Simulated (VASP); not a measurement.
# HfS2 (P-3m1) in VASP: G0W0 quasiparticle levels with PBE

Aim: the G0W0 quasiparticle levels of HfS2 with PBE.

Program: VASP 6.6.1. These are calculated values, not measurements. Logs are shortened: lines on timing, memory, paths and dates and some standing lists are left out, and cuts for length are marked.

## (1) The cell of the first run

Symmetry: P-3m1, No. 164, trigonal system. Conventional cell: a = 3.630 Å, b = 3.630 Å, c = 5.878 Å, α = 90.00°, β = 90.00°, γ = 120.00°. Hf (site symmetry -3m) has 6 S at 2.54 Å within 3.4 Å. Within 3.4 Å of S (site symmetry 3m) lie 3 Hf at 2.54 Å.

## (2) G0W0 quasiparticle levels, PBE

Input file POSCAR:

```
HfS2
1.0
    3.6302959563      0.0000000000      0.0000000000
   -1.8151479781      3.1439285214      0.0000000000
    0.0000000000      0.0000000000      5.8783581538
Hf S
1 2
Direct
    0.0000000000      0.0000000000      0.0000000000
    0.3333333333      0.6666666667      0.2446279711
    0.6666666667      0.3333333333      0.7553720289
```

Input file INCAR.step1:

```
ALGO = Normal ; EDIFF = 1E-8
ENCUT = 500 ; GGA = PE
ISMEAR = 0 ; LASPH = True
LCHARG = False ; LREAL = False
LWAVE = True ; NELM = 60
PREC = Accurate ; SIGMA = 0.01
```

Input file INCAR.step2:

```
ALGO = Exact ; EDIFF = 1E-8
ENCUT = 500 ; GGA = PE
ISMEAR = 0 ; ISTART = 1
LASPH = True ; LCHARG = False
LOPTICS = True ; LREAL = False
LWAVE = True ; NBANDS = 72
NELM = 1 ; PREC = Accurate
SIGMA = 0.01
```

Input file INCAR.step3:

```
ALGO = EVGW0 ; EDIFF = 1E-8
ENCUT = 500 ; ENCUTGW = 80.0
GGA = PE ; ISMEAR = 0
ISTART = 1 ; LASPH = True
LCHARG = False ; LREAL = False
LWAVE = False ; NBANDS = 72
NBANDSGW = 20 ; NELMGW = 1
NOMEGA = 48 ; PREC = Accurate
PRECFOCK = Fast ; SIGMA = 0.01
```

Input file KPOINTS:

```
k-points
0
Gamma
  6 6 2
```

Potentials or basis: VASP PAW PBE potentials, release 64 (Hf_sv_GW, S_GW).

Command:

```bash
$ cat potpaw_PBE.64/Hf_sv_GW/POTCAR potpaw_PBE.64/S_GW/POTCAR > POTCAR
$ cp INCAR.step1 INCAR
$ mpirun -np 1 vasp_std > vasp.out
$ cp INCAR.step2 INCAR
$ mpirun -np 1 vasp_std > vasp.out
$ cp INCAR.step3 INCAR
$ mpirun -np 1 vasp_std > vasp.out
```

OUTCAR:

```text
EDIFF = 1E-8
   ENCUT = 500
   ENCUTGW = 80.0
   GGA = PE
   ISMEAR = 0
   ISTART = 1
   LASPH = True
   LREAL = False
   NELMGW = 1
   PREC = Accurate
   PRECFOCK = Fast

 ion  position               nearest neighbor table
   1  0.000  0.000  0.000-   2 2.54   3 2.54   2 2.54   3 2.54   3 2.54   2 2.54
   2  0.333  0.667  0.245-   1 2.54   1 2.54   1 2.54
   3  0.667  0.333  0.755-   1 2.54   1 2.54   1 2.54

  LATTYP: Found a hexagonal cell.
 ALAT       =     3.6302959563
 C/A-ratio  =     1.6192503930

  Lattice vectors:

 A1 = (   3.6302959563,   0.0000000000,   0.0000000000)
 A2 = (  -1.8151479781,   3.1439285214,   0.0000000000)
 A3 = (   0.0000000000,   0.0000000000,   5.8783581538)

Analysis of symmetry for initial positions (statically):
=====================================================================
 Subroutine PRICEL returns:
 Original cell was already a primitive cell.

 Routine SETGRP: Setting up the symmetry group for a
 hexagonal supercell.

 Subroutine GETGRP returns: Found 12 space group operations
 (whereof 12 operations were pure point group operations)
 out of a pool of 24 trial point group operations.

The static configuration has the point symmetry D_3d.

Analysis of symmetry for dynamics (positions and initial velocities):
=====================================================================
 Subroutine PRICEL returns:
 Original cell was already a primitive cell.

 Routine SETGRP: Setting up the symmetry group for a
 hexagonal supercell.

 Subroutine GETGRP returns: Found 12 space group operations
 (whereof 12 operations were pure point group operations)
 out of a pool of 24 trial point group operations.

The dynamic configuration has the point symmetry D_3d.

 Subroutine INISYM returns: Found 12 space group operations
 (whereof 12 operations are pure point group operations),
 and found     1 'primitive' translations

----------------------------------------------------------------------------------------

                                     Primitive cell

  volume of cell :      67.0920

  direct lattice vectors                    reciprocal lattice vectors
     3.630295956  0.000000000  0.000000000     0.275459635  0.159036695  0.000000000
    -1.815147978  3.143928521  0.000000000     0.000000000  0.318073389  0.000000000
     0.000000000  0.000000000  5.878358154     0.000000000  0.000000000  0.170115528

  length of vectors
     3.630295956  3.630295956  5.878358154     0.318073389  0.318073389  0.170115528

  position of ions in fractional coordinates (direct lattice)
     0.000000000  0.000000000  0.000000000
     0.333333333  0.666666667  0.244627971
     0.666666667  0.333333333  0.755372029

  ion indices of the primitive-cell ions
   primitive index   ion index
                 1           1
                 2           2
                 3           3

----------------------------------------------------------------------------------------

 KPOINTS: k-points

Automatic generation of k-mesh.
 Grid dimensions read from file:
 generate k-points for:    6    6    2

 Generating k-lattice:

  Cartesian coordinates                     Fractional coordinates (reciprocal lattice)
     0.045909939  0.026506116  0.000000000     0.166666667  0.000000000  0.000000000
     0.000000000  0.053012232  0.000000000     0.000000000  0.166666667  0.000000000
     0.000000000  0.000000000  0.085057764     0.000000000  0.000000000  0.500000000

  Length of vectors
     0.053012232  0.053012232  0.085057764

  Shift w.r.t. Gamma in fractional coordinates (k-lattice)
     0.000000000  0.000000000  0.000000000

 Subroutine IBZKPT returns following result:
 ===========================================

 Found     14 irreducible k-points:

 Following reciprocal coordinates:
            Coordinates               Weight
  0.000000  0.000000  0.000000      1.000000
  0.166667  0.000000  0.000000      6.000000
  0.333333  0.000000  0.000000      6.000000
  0.500000  0.000000  0.000000      3.000000
  0.166667  0.166667  0.000000      6.000000
  0.333333  0.166667  0.000000     12.000000
  0.333333  0.333333  0.000000      2.000000
  0.000000  0.000000  0.500000      1.000000
  0.166667  0.000000  0.500000      6.000000
  0.333333  0.000000  0.500000      6.000000
  0.500000  0.000000  0.500000      3.000000
  0.166667  0.166667  0.500000      6.000000
  0.333333  0.166667  0.500000     12.000000
  0.333333  0.333333  0.500000      2.000000
   k-points           NKPTS =     14   k-points in BZ     NKDIM =     72   number of bands    NBANDS=     72
   number of dos      NEDOS =    301   number of ions     NIONS =      3
   total plane-waves  NPLWV =  37632
   dimension x,y,z NGX =    28 NGY =   28 NGZ =   48
   dimension x,y,z NGXF=    56 NGYF=   56 NGZF=   96
   ions per type =               1   2
   NGX,Y,Z   is equivalent  to a cutoff of  12.82, 12.82, 13.57 a.u.
   NGXF,Y,Z  is equivalent  to a cutoff of  25.64, 25.64, 27.15 a.u.
 SYSTEM =  unknown system
   PREC   = accura    normal or accurate (medium, high low for compatibility)
   ISTART =      1    job   : 0-new  1-cont  2-samecut
   ICHARG =      0    charge: 1-file 2-atom 10-const
   ISPIN  =      1    spin polarized calculation?
   LNONCOLLINEAR =      F non collinear calculations
   LSORBIT =      F    spin-orbit coupling
   LASPH  =      T    aspherical Exc in radial PAW
   ENCUT  =  500.0 eV  36.75 Ry    6.06 a.u.   6.62  6.62 10.72*2*pi/ulx,y,z
   NELM   =     60;   NELMIN=  2; NELMDL=  0     # of ELM steps
   EDIFF  = 0.1E-07   stopping-criterion for ELM
   LREAL  =      F    real-space projection
   EDIFFG = 0.1E-06   stopping-criterion for IOM
   NSW    =      0    number of steps for IOM
   IBRION =     -1    ionic relax: 0-MD 1-quasi-New 2-CG
   NFREE  =      0    steps in history (QN), initial steepest desc. (CG)
   ISIF   =      0    stress and relaxation
   ISYM   =      3    0-nonsym 1-usesym 2-fastsym
   POTIM  = 0.5000    time-step for ionic-motion
   TEBEG  =    0.0;   TEEND  =   0.0 temperature during run
   PSTRESS=    0.0 pullay stress
   NELECT =      24.0000    total number of electrons
   NUPDOWN=      -1.0000    fix difference up-down
   EMIN   =  10.00;   EMAX   =-10.00  energy-range for DOS
   EFERMI =   0.00;   METHOD = LEGACY
   ISMEAR =     0;   SIGMA  =   0.01  broadening in eV -4-tet -1-fermi 0-gaus
   EFERMI_NEDOS =   21; number of points for ismear=-14 and -15
   IALGO  =     38    algorithm
   IMIX   =      4    mixing-type and parameters
     AMIX     =   0.40;   BMIX     =  1.00
     AMIX_MAG =   1.60;   BMIX_MAG =  1.00
  volume/ion in A,a.u.               =      22.36       150.92
  Fermi-wavevector in a.u.,A,eV,Ry     =   1.162131  2.196109 18.375320  1.350548
  Thomas-Fermi vector in A             =   2.298695
   LORBIT       =      0    0 simple, 1 ext, 2 COOP (PROOUT), +10 PAW based schemes
   GGA     = PE    functional components
   LHFCALC =     T    Hartree Fock is set to
   PRECFOCK=fast      Normal, Fast or Accurate (Low or Medium for compatibility)
   ENCUT4O =  -1.0   cutoff for four orbital integrals eV
   NKREDX  =     1    reduce k-point grid by
   NKREDY  =     1    reduce k-point grid by
   NKREDZ  =     1    reduce k-point grid by
   AEXX    =    1.0000 exact exchange contribution
   HFSCREEN=    0.0000 screening length (either q_TF or 0.3 A-1)
   HFSCREENC=   0.0000 screening length for correlation (either q_TF or 0.3 A-1)
   ENCUTFOCK=  -1.0 apply spherical cutoff to Coloumb kernel
   IVDW    =     0    specifies the selected vdW correction
   LEPSILON=     F    determine dielectric tensor
   LRPA    =     F    only Hartree local field effects (RPA)
   LRPAFORCE           =     F    calculate RPA forces
   ENCUTGW             =  80.0    cutoff for response function in eV
   ENCUTGWSOFT         =  64.0    soft cutoff for Coulomb kernel in GW response function in eV
   ENCUTLF             =  -1.0    cutoff for local field effects
   NELMGW              =     1    number of iterations in solving QP/BSE equation
   NELMHF              =     1    number of iterations in the inner HF iteration
   NKREDLFX            =     1    NKREDLFY  =   1   NKREDLFZ  =   1
 non-spin polarized calculation
 Gauss-broadening in eV      SIGMA  =   0.01
  energy-cutoff  :      500.00
  volume of cell :       67.09
 maximum number of plane-waves:      1738
 NGX is ok and might be reduce to    28
  NGX = 16; NGY = 16; NGZ = 28
   NGX = 13   NGY = 13   NGZ = 21
 maximum number of plane-waves:       116
 NGX is ok and might be reduce to    14

 QP shifts <psi_nk| G(iteration)W_0 |psi_nk>: iteration 1
 for sc-GW calculations column KS-energies equals QP-energies in previous step
 and V_xc(KS)=  KS-energies - (<T + V_ion + V_H > + <T+V_H+V_ion>^1  + <V_x>^1)

 k-point   1 :       0.0000    0.0000    0.0000
  band No.  KS-energies  QP-energies   sigma(KS)   V_xc(KS)     V^pw_x(r,r')   Z            occupation Imag(sigma)

      1     -57.5444     -58.6294     -22.5218     -20.6673     -35.0798       0.5850       2.0000       2.4117
      2     -26.1683     -27.6686     -21.3576     -19.2172     -28.0100       0.7009       2.0000       0.9779
      3     -26.0517     -27.5574     -21.4613     -19.3387     -28.0395       0.7093       2.0000       0.8543
      4     -26.0517     -27.5574     -21.4613     -19.3387     -28.0395       0.7093       2.0000       0.8543
      5      -8.5352      -8.9948     -13.7132     -13.0584     -21.2195       0.7020       2.0000       1.9088
      6      -6.7969      -7.1790     -14.5398     -13.9948     -21.4953       0.7011       2.0000       1.5141
[... 12 lines left out ...]
     19      10.3423      10.9964      -8.8129      -9.6231      -4.9746       0.8075       0.0000      -0.3608
     20      14.0709      15.1304      -9.1259     -10.4496      -4.8418       0.8005       0.0000      -0.4645

 k-point   2 :       0.1667    0.0000    0.0000
  band No.  KS-energies  QP-energies   sigma(KS)   V_xc(KS)     V^pw_x(r,r')   Z            occupation Imag(sigma)

      1     -57.5428     -58.6306     -22.5242     -20.6685     -35.0797       0.5862       2.0000       2.4112
      2     -26.1588     -27.6632     -21.3694     -19.2275     -28.0127       0.7024       2.0000       0.9575
      3     -26.1006     -27.6055     -21.4182     -19.2901     -28.0411       0.7072       2.0000       0.9034
      4     -26.0626     -27.5699     -21.4543     -19.3287     -28.0416       0.7091       2.0000       0.8613
      5      -8.2231      -8.6769     -13.8521     -13.2055     -21.2378       0.7019       2.0000       1.8256
      6      -6.8515      -7.2191     -14.5295     -14.0042     -21.5181       0.6995       2.0000       1.5206
[... 12 lines left out ...]
     19      12.0308      12.9248      -9.8946     -11.0185      -5.6746       0.7954       0.0000      -0.4733
     20      13.8426      14.8204      -9.5633     -10.7882      -5.0745       0.7983       0.0000      -0.5653

 k-point   3 :       0.3333    0.0000    0.0000
  band No.  KS-energies  QP-energies   sigma(KS)   V_xc(KS)     V^pw_x(r,r')   Z            occupation Imag(sigma)

      1     -57.5396     -58.6333     -22.5289     -20.6712     -35.0791       0.5887       2.0000       2.4102
      2     -26.1974     -27.7082     -21.3355     -19.1959     -28.0453       0.7061       2.0000       1.0015
      3     -26.1393     -27.6493     -21.3951     -19.2487     -28.0187       0.7035       2.0000       0.9141
      4     -26.0845     -27.5934     -21.4397     -19.3086     -28.0447       0.7080       2.0000       0.8750
      5      -7.5354      -7.9483     -14.1872     -13.5957     -21.3499       0.6980       2.0000       1.6585
      6      -6.9334      -7.2869     -14.5166     -14.0089     -21.5359       0.6963       2.0000       1.5292
[... 12 lines left out ...]
     19      12.4650      13.3647     -10.1131     -11.2476      -5.6596       0.7931       0.0000      -0.5356
     20      13.7950      14.4693      -8.6801      -9.5229      -4.3412       0.8000       0.0000      -0.5060
[... 217 lines left out ...]
 k-point  13 :       0.3333    0.1667    0.5000
  band No.  KS-energies  QP-energies   sigma(KS)   V_xc(KS)     V^pw_x(r,r')   Z            occupation Imag(sigma)

      1     -57.5380     -58.6363     -22.5313     -20.6725     -35.0789       0.5908       2.0000       2.4096
      2     -26.2196     -27.7324     -21.3207     -19.1754     -28.0483       0.7051       2.0000       1.0193
      3     -26.1306     -27.6425     -21.4038     -19.2584     -28.0203       0.7047       2.0000       0.8988
      4     -26.1205     -27.6307     -21.4115     -19.2731     -28.0455       0.7062       2.0000       0.9067
      5      -7.1989      -7.5515     -14.3771     -13.8690     -21.5042       0.6939       2.0000       1.5876
      6      -6.8906      -7.2626     -14.5660     -14.0351     -21.5168       0.7007       2.0000       1.5061
[... 12 lines left out ...]
     19      12.0374      12.9740     -10.5011     -11.6844      -6.2155       0.7915       0.0000      -0.4905
     20      13.8884      14.8289      -9.5223     -10.7050      -5.0369       0.7953       0.0000      -0.5705

 k-point  14 :       0.3333    0.3333    0.5000
  band No.  KS-energies  QP-energies   sigma(KS)   V_xc(KS)     V^pw_x(r,r')   Z            occupation Imag(sigma)

      1     -57.5372     -58.6409     -22.5325     -20.6732     -35.0788       0.5936       2.0000       2.4093
      2     -26.1851     -27.6988     -21.3539     -19.2099     -28.0478       0.7060       2.0000       0.9785
      3     -26.1851     -27.6988     -21.3539     -19.2099     -28.0478       0.7060       2.0000       0.9785
      4     -26.1254     -27.6447     -21.4113     -19.2636     -28.0223       0.7074       2.0000       0.8862
      5      -6.9500      -7.3003     -14.5335     -14.0304     -21.5486       0.6961       2.0000       1.5256
      6      -6.9500      -7.3003     -14.5335     -14.0304     -21.5486       0.6961       2.0000       1.5256
[... 12 lines left out ...]
     19      13.2867      14.1869     -10.9300     -12.0655      -6.2393       0.7928       0.0000      -0.6397
     20      13.4586      14.4462     -10.1789     -11.4200      -5.4893       0.7957       0.0000      -0.6308
```

Wall time 5.4 min (1 thread of Intel Xeon Platinum 8559C (Emerald Rapids), shared host); peak memory 1.1 GiB.

Results:

* Quasiparticle gap: 2.08 eV
* Least direct quasiparticle gap: 3.05 eV
* Band gap of the starting levels on the mesh: 1.04 eV
* Least direct gap of the starting levels on the mesh: 1.91 eV

Caveat: the k points lie up to 0.53 Å⁻¹ apart; screening cutoff and mesh are small and nothing is extrapolated, so the quasiparticle values aren't converged; spin-orbit coupling is left out, which moves the levels of the heavy elements.

Refining the calculation:

There is a warning in the output of the VASP run above:

```
Automatic setting of frequency mesh for GW failed. Frequency mesh
properly not suitable for determining QP energies. Consider
increasing number of kpoints.
```

The frequency grid, with NOMEGA = 48 and OMEGAMAX left to VASP, is too coarse for a Kohn–Sham gap of 1.04 eV. By default VASP stretches the grid to reach the deepest valence level, and Hf_sv_GW holds deep semicore states, so few points are left for the transitions near the gap. The warning speaks of k-points, but it appears when OMEGAMAX/NOMEGA is more than about half the Kohn–Sham gap, and a denser frequency grid ends it on the same k mesh.

The run was repeated with these lines in the INCAR, and nothing else changed:

```
NOMEGA = 96
OMEGAMAX = 30
```

The warning no longer appears. A third run, with NOMEGA = 192, tests whether that is enough.

|  | first run | second run | third run |
| --- | --- | --- | --- |
| quasiparticle gap (eV) | 2.08 | 1.88 | 1.86 |
| least direct quasiparticle gap (eV) | 3.05 | 2.83 | 2.81 |

The coarse grid made the gap 0.20 eV wider than the second run's. Refining further moves it by only 0.02 eV, so about 1.86 eV is the value to keep from these settings. The k mesh, the bands and the response cutoff are unchanged, so this says nothing about their convergence.

All runs used VASP 6.6.1, the later ones in a build with local bug fixes that don't change this comparison. The second took 8.2 min on one core of an Intel Xeon Platinum 8375C, on a shared host.
